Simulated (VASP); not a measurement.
# Ti2OsPt5: accuracy against cost in the smearing and plane-wave cutoff, part 4 of 6

Aim: find what the smearing and plane-wave cutoff change for Ti2OsPt5, and what they cost. The series runs use PBE, on a cell relaxed with PBE. The cell is invented: it takes the structure of COD entry 1539263, TiPt3 (space group 221 there), with some of its atoms replaced by other elements, volume scaled by an estimate. It may not be a known or stable phase.

VASP 6.6.1; PBE; plane waves and PAW (Pt, Os, Ti_sv); invented cell.

So far. Step 10 (Smearing: ISMEAR = 1, SIGMA = 0.05): Against the run before the energy at zero width moves by -0.02 meV an atom while the pressure stays within 0.01 GPa, after 17 cycles in 68 s. The entropy term T·S comes to 0.01 meV an atom in size. The relaxed cell has a = 5.509, c = 7.975 Å (conventional setting).

The structure was built from a prototype and need not be the compound's stable phase.

## 11. Smearing: ISMEAR = 1, SIGMA = 0.1

Contents of INCAR:

```
SYSTEM = Ti2OsPt5
PREC = Accurate
ENCUT = 400
EDIFF = 1E-06
NELM = 100
ISMEAR = 1
SIGMA = 0.1
LREAL = .FALSE.
ALGO = Normal
GGA = PE
LORBIT = 11
LWAVE = .FALSE.
LCHARG = .FALSE.
KPAR = 4
ISIF = 2
```

Contents of POSCAR:

```
Ti2OsPt5
1.0
   -2.7545222433      2.7545222433      3.9876287078
    2.7545222433     -2.7545222433      3.9876287078
    2.7545222433      2.7545222433     -3.9876287078
Pt Os Ti
5 1 2
Direct
    0.5000000000      0.5000000000      0.0000000000
    0.0000000000      0.5000000000      0.0000000000
    0.5000000000      0.0000000000      0.0000000000
    0.5000000000      0.5000000000      0.5000000000
    0.0000000000      0.0000000000      0.5000000000
    0.0000000000      0.0000000000      0.0000000000
    0.0000000000      0.5000000000      0.5000000000
    0.5000000000      0.0000000000      0.5000000000
```

Contents of KPOINTS:

```
Automatic mesh
0
Gamma
7 7 7
0 0 0
```

Potentials, in the order of the species: Pt, Os and Ti_sv (PBE family, release 64).

Run with:

```
$ mpirun -np 4 vasp_std
```

Output:

```text
[... set-up lines as in an earlier step ...]
 entering main loop
       N       E                     dE             d eps       ncg     rms          rms(c)
DAV:   1     0.768286631518E+03    0.76829E+03   -0.34429E+04  4024   0.152E+03
DAV:   2     0.267768262985E+02   -0.74151E+03   -0.70925E+03  4090   0.455E+02
DAV:   3    -0.627890158883E+02   -0.89566E+02   -0.85442E+02  6532   0.137E+02
DAV:   4    -0.694720514065E+02   -0.66830E+01   -0.66320E+01  5670   0.340E+01
[...]
DAV:  15    -0.632473573982E+02   -0.78986E-06   -0.74627E-05  5987   0.525E-02    0.141E-02
DAV:  16    -0.632473549191E+02    0.24791E-05   -0.93963E-06  5150   0.181E-02    0.338E-03
DAV:  17    -0.632473545199E+02    0.39914E-06   -0.29646E-07  2886   0.398E-03
   1 F= -.63247355E+02 E0= -.63247573E+02  d E =0.654999E-03
```

It took 84 s on 4 MPI ranks of Intel Xeon Platinum 8488C (Sapphire Rapids), shared host; peak memory 1.2 GiB; 5.5 min of CPU time.

Parts of OUTCAR (step 11):

```text
  Total       -0.0324114     -0.0324114      0.0407548      0.0000000      0.0000000      0.0000000
  in kB       -0.4290832     -0.4290832      0.5395384      0.0000000      0.0000000      0.0000000
  external PRESSURE =      -0.1062094 kB  Pullay stress =       0.0000000 kB

 POSITION                                       TOTAL-FORCE (eV/Angst)
 -----------------------------------------------------------------------------------
      0.00000      0.00000      3.98763         0.000000      0.000000      0.000000
      1.37726     -1.37726      1.99381        -0.000000      0.000000     -0.000000
     -1.37726      1.37726      1.99381         0.000000     -0.000000      0.000000
      1.37726      1.37726      1.99381         0.000000     -0.000000      0.000000
      1.37726      1.37726     -1.99381         0.000000     -0.000000      0.000000
      0.00000      0.00000      0.00000         0.000000      0.000000     -0.000000
      2.75452      0.00000      0.00000         0.000000      0.000000     -0.000000
      0.00000      2.75452      0.00000        -0.000000      0.000000     -0.000000
 -----------------------------------------------------------------------------------
    total drift:                                0.000000      0.000000     -0.000000

  FREE ENERGIE OF THE ION-ELECTRON SYSTEM (eV)
  ---------------------------------------------------
  free  energy   TOTEN  =       -63.2473545199 eV

  energy  without entropy=      -63.2480095187  energy(sigma->0) =      -63.24757285

[... 2 parts as in an earlier step ...]

[... 1 further part left out ...]
[key lines of the parts left out:]
E-fermi :  10.6964
```

Against the run before the energy at zero width stays within 0.01 meV an atom; the pressure moves by -0.01 GPa, after 17 cycles in 84 s. The entropy term T·S comes to 0.08 meV an atom in size.

## 12. Smearing: ISMEAR = 1, SIGMA = 0.2

Changes to INCAR since step 11:

```diff
@@ -6,3 +6,3 @@
 ISMEAR = 1
-SIGMA = 0.1
+SIGMA = 0.2
 LREAL = .FALSE.
```

POSCAR is that of step 11.

KPOINTS is that of step 11.

Run with:

```
$ mpirun -np 4 vasp_std
```

Output:

```text
[... set-up lines as in an earlier step ...]
 entering main loop
       N       E                     dE             d eps       ncg     rms          rms(c)
DAV:   1     0.768285969075E+03    0.76829E+03   -0.34429E+04  4024   0.152E+03
DAV:   2     0.267768620992E+02   -0.74151E+03   -0.70928E+03  4090   0.455E+02
DAV:   3    -0.627880448330E+02   -0.89565E+02   -0.85424E+02  6532   0.137E+02
DAV:   4    -0.694760751619E+02   -0.66880E+01   -0.66308E+01  5670   0.340E+01
[...]
DAV:  15    -0.632475874694E+02    0.19324E-05   -0.83209E-05  5828   0.537E-02    0.145E-02
DAV:  16    -0.632475850520E+02    0.24174E-05   -0.11662E-05  5413   0.200E-02    0.357E-03
DAV:  17    -0.632475845932E+02    0.45884E-06   -0.67535E-07  2975   0.661E-03
   1 F= -.63247585E+02 E0= -.63247661E+02  d E =0.229579E-03
```

It took 81 s on 4 MPI ranks; peak memory 1.2 GiB.

From OUTCAR (step 12):

```text
  Total       -0.0519215     -0.0519215      0.0165770      0.0000000     -0.0000000      0.0000000
  in kB       -0.6873702     -0.6873702      0.2194566      0.0000000     -0.0000000      0.0000000
  external PRESSURE =      -0.3850946 kB  Pullay stress =       0.0000000 kB

 POSITION                                       TOTAL-FORCE (eV/Angst)
 -----------------------------------------------------------------------------------
      0.00000      0.00000      3.98763         0.000000     -0.000000     -0.000000
      1.37726     -1.37726      1.99381         0.000000      0.000000     -0.000000
     -1.37726      1.37726      1.99381        -0.000000     -0.000000     -0.000000
      1.37726      1.37726      1.99381         0.000000      0.000000     -0.000000
      1.37726      1.37726     -1.99381         0.000000      0.000000     -0.000000
      0.00000      0.00000      0.00000         0.000000      0.000000     -0.000000
      2.75452      0.00000      0.00000         0.000000      0.000000     -0.000000
      0.00000      2.75452      0.00000        -0.000000      0.000000      0.000000
 -----------------------------------------------------------------------------------
    total drift:                                0.000000      0.000000     -0.000000

  FREE ENERGIE OF THE ION-ELECTRON SYSTEM (eV)
  ---------------------------------------------------
  free  energy   TOTEN  =       -63.2475845932 eV

  energy  without entropy=      -63.2478141726  energy(sigma->0) =      -63.24766112

[... 2 parts as in an earlier step ...]

[... 1 further part left out ...]
[key lines of the parts left out:]
E-fermi :  10.6983
```

Against the run before the energy at zero width moves by -0.01 meV an atom and the pressure by -0.03 GPa, after 17 cycles in 81 s. The entropy term T·S comes to 0.03 meV an atom in size.

## 13. Smearing: ISMEAR = 1, SIGMA = 0.5

Changes to INCAR since step 12:

```diff
@@ -6,3 +6,3 @@
 ISMEAR = 1
-SIGMA = 0.2
+SIGMA = 0.5
 LREAL = .FALSE.
```

POSCAR is that of step 12.

KPOINTS is that of step 12.

Run with:

```
$ mpirun -np 4 vasp_std
```

Output:

```text
[... set-up lines as in an earlier step ...]
 entering main loop
       N       E                     dE             d eps       ncg     rms          rms(c)
DAV:   1     0.768292696823E+03    0.76829E+03   -0.34429E+04  4024   0.152E+03
DAV:   2     0.267737592735E+02   -0.74152E+03   -0.70923E+03  4090   0.455E+02
DAV:   3    -0.627860483372E+02   -0.89560E+02   -0.85429E+02  6532   0.137E+02
DAV:   4    -0.694848235831E+02   -0.66988E+01   -0.66402E+01  5670   0.341E+01
[...]
DAV:  15    -0.632271462117E+02   -0.43263E-05   -0.72321E-05  5852   0.492E-02    0.168E-02
DAV:  16    -0.632271424967E+02    0.37150E-05   -0.13076E-05  5425   0.216E-02    0.446E-03
DAV:  17    -0.632271417115E+02    0.78512E-06    0.71902E-07  2886   0.586E-03
   1 F= -.63227142E+02 E0= -.63263073E+02  d E =0.107793E+00
```

It took 76 s on 4 MPI ranks; peak memory 1.2 GiB.

From OUTCAR (step 13):

```text
  Total       -0.1738560     -0.1738560      0.0018926      0.0000000      0.0000000      0.0000000
  in kB       -2.3016164     -2.3016164      0.0250560      0.0000000      0.0000000      0.0000000
  external PRESSURE =      -1.5260589 kB  Pullay stress =       0.0000000 kB

 POSITION                                       TOTAL-FORCE (eV/Angst)
 -----------------------------------------------------------------------------------
      0.00000      0.00000      3.98763        -0.000000      0.000000     -0.000000
      1.37726     -1.37726      1.99381        -0.000000      0.000000      0.000000
     -1.37726      1.37726      1.99381        -0.000000      0.000000      0.000000
      1.37726      1.37726      1.99381        -0.000000      0.000000      0.000000
      1.37726      1.37726     -1.99381        -0.000000     -0.000000     -0.000000
      0.00000      0.00000      0.00000        -0.000000      0.000000      0.000000
      2.75452      0.00000      0.00000         0.000000     -0.000000      0.000000
      0.00000      2.75452      0.00000         0.000000      0.000000     -0.000000
 -----------------------------------------------------------------------------------
    total drift:                                0.000000      0.000000     -0.000000

  FREE ENERGIE OF THE ION-ELECTRON SYSTEM (eV)
  ---------------------------------------------------
  free  energy   TOTEN  =       -63.2271417115 eV

  energy  without entropy=      -63.3349350123  energy(sigma->0) =      -63.26307281

[... 2 parts as in an earlier step ...]

[... 1 further part left out ...]
[key lines of the parts left out:]
E-fermi :  10.7463
```

Against the run before the energy at zero width moves by -1.93 meV an atom and the pressure by -0.11 GPa, after 17 cycles in 76 s. The entropy term T·S comes to 13.47 meV an atom in size.

## 14. Smearing: ISMEAR = -5

Changes to INCAR since step 13:

```diff
@@ -5,4 +5,4 @@
 NELM = 100
-ISMEAR = 1
-SIGMA = 0.5
+ISMEAR = -5
+SIGMA = 0.05
 LREAL = .FALSE.
```

POSCAR is that of step 13.

KPOINTS is that of step 13.

Run with:

```
$ mpirun -np 4 vasp_std
```

Output:

```text
[... set-up lines as in an earlier step ...]
 entering main loop
       N       E                     dE             d eps       ncg     rms          rms(c)
DAV:   1     0.768287224741E+03    0.76829E+03   -0.34429E+04  4024   0.152E+03
DAV:   2     0.267821689742E+02   -0.74151E+03   -0.70948E+03  4090   0.455E+02
DAV:   3    -0.627902906925E+02   -0.89572E+02   -0.85763E+02  6532   0.137E+02
DAV:   4    -0.694785781448E+02   -0.66883E+01   -0.66246E+01  5670   0.340E+01
[...]
DAV:  15    -0.632489992104E+02    0.67444E-06   -0.72311E-05  5700   0.498E-02    0.133E-02
DAV:  16    -0.632489941432E+02    0.50672E-05   -0.11971E-05  5311   0.202E-02    0.416E-03
DAV:  17    -0.632489943114E+02   -0.16822E-06   -0.86469E-07  2998   0.733E-03
   1 F= -.63248994E+02 E0= -.63248994E+02  d E =0.000000E+00
 -----------------------------------------------------------------------------
|                                                                             |
|           W    W    AA    RRRRR   N    N  II  N    N   GGGG   !!!           |
|           W    W   A  A   R    R  NN   N  II  NN   N  G    G  !!!           |
|           W    W  A    A  R    R  N N  N  II  N N  N  G       !!!           |
|           W WW W  AAAAAA  RRRRR   N  N N  II  N  N N  G  GGG   !            |
|           WW  WW  A    A  R   R   N   NN  II  N   NN  G    G                |
|           W    W  A    A  R    R  N    N  II  N    N   GGGG   !!!           |
|                                                                             |
|     Tetrahedron method does not include variations of the Fermi             |
|     occupations, so forces and stress will be inaccurate. We suggest        |
|     using a different smearing scheme ISMEAR = 1 or 2 for metals in         |
|     relaxations.                                                            |
|                                                                             |
 -----------------------------------------------------------------------------
```

The job ended after 85 s (4 MPI ranks; peak memory 1.2 GiB; 5.6 min of CPU time).

Parts of OUTCAR (step 14):

```text
  Total       -0.1055187     -0.1055187      0.0418194      0.0000000     -0.0000000      0.0000000
  in kB       -1.3969237     -1.3969237      0.5536324      0.0000000     -0.0000000      0.0000000
  external PRESSURE =      -0.7467383 kB  Pullay stress =       0.0000000 kB

 POSITION                                       TOTAL-FORCE (eV/Angst)
 -----------------------------------------------------------------------------------
      0.00000      0.00000      3.98763        -0.000000      0.000000     -0.000000
      1.37726     -1.37726      1.99381        -0.000000      0.000000     -0.000000
     -1.37726      1.37726      1.99381         0.000000      0.000000     -0.000000
      1.37726      1.37726      1.99381         0.000000      0.000000     -0.000000
      1.37726      1.37726     -1.99381         0.000000      0.000000     -0.000000
      0.00000      0.00000      0.00000        -0.000000      0.000000     -0.000000
      2.75452      0.00000      0.00000        -0.000000      0.000000     -0.000000
      0.00000      2.75452      0.00000         0.000000     -0.000000      0.000000
 -----------------------------------------------------------------------------------
    total drift:                                0.000000      0.000000     -0.000000

  FREE ENERGIE OF THE ION-ELECTRON SYSTEM (eV)
  ---------------------------------------------------
  free  energy   TOTEN  =       -63.2489943114 eV

  energy  without entropy=      -63.2489943114  energy(sigma->0) =      -63.24899431

[... 2 parts as in an earlier step ...]

[... 1 further part left out ...]
[key lines of the parts left out:]
E-fermi :  10.7058
```

With tetrahedra the forces and stress of a metal are not exact derivatives of the energy.

Against the first of the series the energy at zero width moves by -0.19 meV an atom and the pressure by -0.08 GPa, after 17 cycles in 85 s.

## 15. The smearing series as a table

This step: convergence of PBE results with the smearing; plane waves and PAW; invented cell (VASP 6.6.1).

No new run; the numbers come from the runs before.

One cell and one 7×7×7 mesh. Free energy against width, by row:

```
Fermi-Dirac width σ (eV)  free energy less that at the narrowest width (meV/atom)
                    0.01                                                        0
                    0.05                                                    -2.16
                     0.1                                                    -8.84
                     0.2                                                    -37.3
                     0.5                                                   -284.6
```

Differences are taken from the run with ISMEAR = -1, SIGMA = 0.01. Results of the series, by row:

```csv
setting,status,energy less the reference (meV/atom),pressure (GPa),SCF cycles,wall time (s)
"ISMEAR = -1, SIGMA = 0.01",converged,0,0.001107,17,82
"ISMEAR = -1, SIGMA = 0.05",converged,-0.006669,0.002164,17,80
"ISMEAR = -1, SIGMA = 0.1",converged,-0.0143,0.09424,17,86
"ISMEAR = -1, SIGMA = 0.2",converged,2.918,0.5904,17,81
"ISMEAR = -1, SIGMA = 0.5",converged,27.88,4.719,49,162
"ISMEAR = 1, SIGMA = 0.01",converged,0.0137,-0.004398,16,70
"ISMEAR = 1, SIGMA = 0.05",converged,-0.00529,-0.002437,17,68
"ISMEAR = 1, SIGMA = 0.1",converged,-0.008994,-0.01062,17,84
"ISMEAR = 1, SIGMA = 0.2",converged,-0.02003,-0.03851,17,81
"ISMEAR = 1, SIGMA = 0.5",converged,-1.946,-0.1526,17,76
ISMEAR = -5,converged,-0.1867,-0.07467,17,85
```

## 16. Plane-wave cutoff: ENCUT = 160

This step: PBE; plane waves and PAW (Pt, Os, Ti_sv); invented cell (VASP 6.6.1).

The basis grows with ENCUT, and energy and stress both move with it.

Changes to INCAR since step 14:

```diff
@@ -2,6 +2,6 @@
 PREC = Accurate
-ENCUT = 400
+ENCUT = 160
 EDIFF = 1E-06
 NELM = 100
-ISMEAR = -5
+ISMEAR = -1
 SIGMA = 0.05
```

POSCAR is that of step 14.

KPOINTS is that of step 14.

Run with:

```
$ mpirun -np 4 vasp_std
```

Output:

```text
[... set-up lines as in an earlier step ...]
 entering main loop
       N       E                     dE             d eps       ncg     rms          rms(c)
DAV:   1     0.354147769395E+03    0.35415E+03   -0.20376E+04  4491   0.763E+02
DAV:   2    -0.347859595843E+02   -0.38893E+03   -0.36642E+03  4303   0.247E+02
DAV:   3    -0.711409691846E+02   -0.36355E+02   -0.35590E+02  5969   0.656E+01
[... 11 lines left out ...]
DAV:  15    -0.602301059673E+02    0.51031E-04   -0.30609E-04  5193   0.655E-02    0.122E-02
DAV:  16    -0.602301048729E+02    0.10944E-05   -0.12736E-05  4436   0.123E-02    0.436E-03
DAV:  17    -0.602301044061E+02    0.46674E-06   -0.99117E-07  3012   0.507E-03
   1 F= -.60230104E+02 E0= -.60211545E+02  d E =-.371182E-01
```

Elapsed: 19 s, on 4 MPI ranks; peak memory 0.63 GiB.

From OUTCAR (step 16):

```text
   ENCUT  =  160.0 eV  11.76 Ry    3.43 a.u.   5.75  5.75  5.75*2*pi/ulx,y,z

   NELECT =      82.0000    total number of electrons

 E-fermi :  10.6815
[... 3 lines left out ...]
    ...
     35      10.4409      1.98384
     36      10.4799      1.96509
     37      10.4799      1.96509
     38      10.6061      1.63739
     39      10.6061      1.63735
     40      11.1814      0.00009
     41      11.6103      0.00000
     42      11.6401      0.00000
     43      11.6401      0.00000
     44      12.1548      0.00000
    ...

  Total     -117.9334769   -117.9334769   -117.3945233      0.0000000     -0.0000000      0.0000000
  in kB    -1561.2786190  -1561.2786190  -1554.1436068      0.0000000     -0.0000000      0.0000000
  external PRESSURE =   -1558.9002816 kB  Pullay stress =       0.0000000 kB

 POSITION                                       TOTAL-FORCE (eV/Angst)
 -----------------------------------------------------------------------------------
      0.00000      0.00000      3.98763        -0.000000     -0.000000     -0.000000
      1.37726     -1.37726      1.99381         0.000000     -0.000000     -0.000000
     -1.37726      1.37726      1.99381        -0.000000      0.000000      0.000000
      1.37726      1.37726      1.99381         0.000000     -0.000000     -0.000000
      1.37726      1.37726     -1.99381        -0.000000      0.000000      0.000000
      0.00000      0.00000      0.00000         0.000000     -0.000000     -0.000000
      2.75452      0.00000      0.00000        -0.000000     -0.000000     -0.000000
      0.00000      2.75452      0.00000        -0.000000      0.000000      0.000000
 -----------------------------------------------------------------------------------
    total drift:                                0.000000      0.000000      0.000000

  FREE ENERGIE OF THE ION-ELECTRON SYSTEM (eV)
  ---------------------------------------------------
  free  energy   TOTEN  =       -60.2301044061 eV

  energy  without entropy=      -60.1929862169  energy(sigma->0) =      -60.21154531

[... 5 parts as in an earlier step ...]

[... 11 further parts left out ...]
```

Numbers from this step:

| Property | Result |
| --- | --- |
| free energy (TOTEN) | -60.2301 eV |
| energy at zero smearing | -60.2115 eV |
| Fermi energy | 10.68 eV |
| pressure | -155.9 GPa |

The series starts at -7.5264 eV an atom and -155.89 GPa, after 17 cycles in 19 s.

## Correction: too few bands and LASPH was left off

The log of the single point of Ti2OsPt5 at PBE with SIGMA = 0.5 and ISMEAR = -1 has this warning:

```text
|     Your highest band is occupied at some k-points! Unless you are          |
|     performing a calculation for an insulator or semiconductor, without     |
|     unoccupied bands, you have included TOO FEW BANDS!! Please increase     |
|     the parameter NBANDS in file INCAR to ensure that the highest band      |
|     is unoccupied at all k-points. It is always recommended to include      |
|     a few unoccupied bands to accelerate the convergence of                 |
|     molecular-dynamics runs (even for insulators or semiconductors),        |
|     since the presence of unoccupied bands improves wavefunction            |
|     prediction and helps to suppress 'band-crossings'.                      |
```

With 49 bands, the top one's occupation isn't zero at some k points. With no empty band above it, the run can't tell whether further states should be occupied. If they should, the Fermi level and all that follows from it are off.

The input of the same run doesn't set LASPH, which is off by default. Inside the PAW spheres, exchange and correlation then miss part of what the density's non-spherical shape contributes. That usually matters most for d and f shells, such as those of Pt, Os and Ti, and VASP doesn't warn of it.

The rerun has more bands and turns LASPH on. Changes to INCAR:

```diff
+NBANDS = 80
+LASPH = .TRUE.
```

Before and after:

| run | bands | LASPH | pressure (GPa) | wall time |
| --- | --- | --- | --- | --- |
| first run | 49 | off | 4.72 | 2.7 min |
| the same again | 49 | off | 4.72 | 86 s |
| test | 64 | on | 4.98 | 54 s |
| rerun | 80 | on | 4.99 | 60 s |

The last step of the series changes these results by at most 0.01 GPa, which is about how well the rerun is converged in these settings. The warning on the bands is gone from the rerun's log. The first run was on 4 MPI ranks of Intel Xeon Platinum 8488C (Sapphire Rapids), shared host. The new runs used another build of VASP 6.6.1, on 4 MPI ranks of AMD EPYC (Zen 4) in a virtual machine, shared host.

These results rest on several runs, and are worked out again from their reruns, with all of each rerun's changes:

| result | first | from the reruns | change |
| --- | --- | --- | --- |
| energy less the reference, ISMEAR = -1, SIGMA = 0.5 (meV/atom) | 27.9 | 35.0 | +7.2 |

With all the reruns' changes together, the energy less the reference, ISMEAR = -1, SIGMA = 0.5 comes to 35.0 meV/atom in place of 27.9. These values supersede the first ones. Other numbers and conclusions that rest on the first run may be off too.

(Continued in part 5 of 6.)

[Lines on the potential files, build, host, timing and source positions are cut from VASP's logs without a mark.]

[Logs are printed without paths, hosts, clocks, repeated set-up lines and the standing remarks that a program may print on its own settings, such as how far it seeks lower states.]

[Hosts, paths, dates, database ids (printed as entryN), source tags and the programs' standing remarks are cut or masked in the printed files.]

[In band tables of VASP the shares of atoms and orbitals are scaled to a sum of 1 inside the atoms' spheres.]
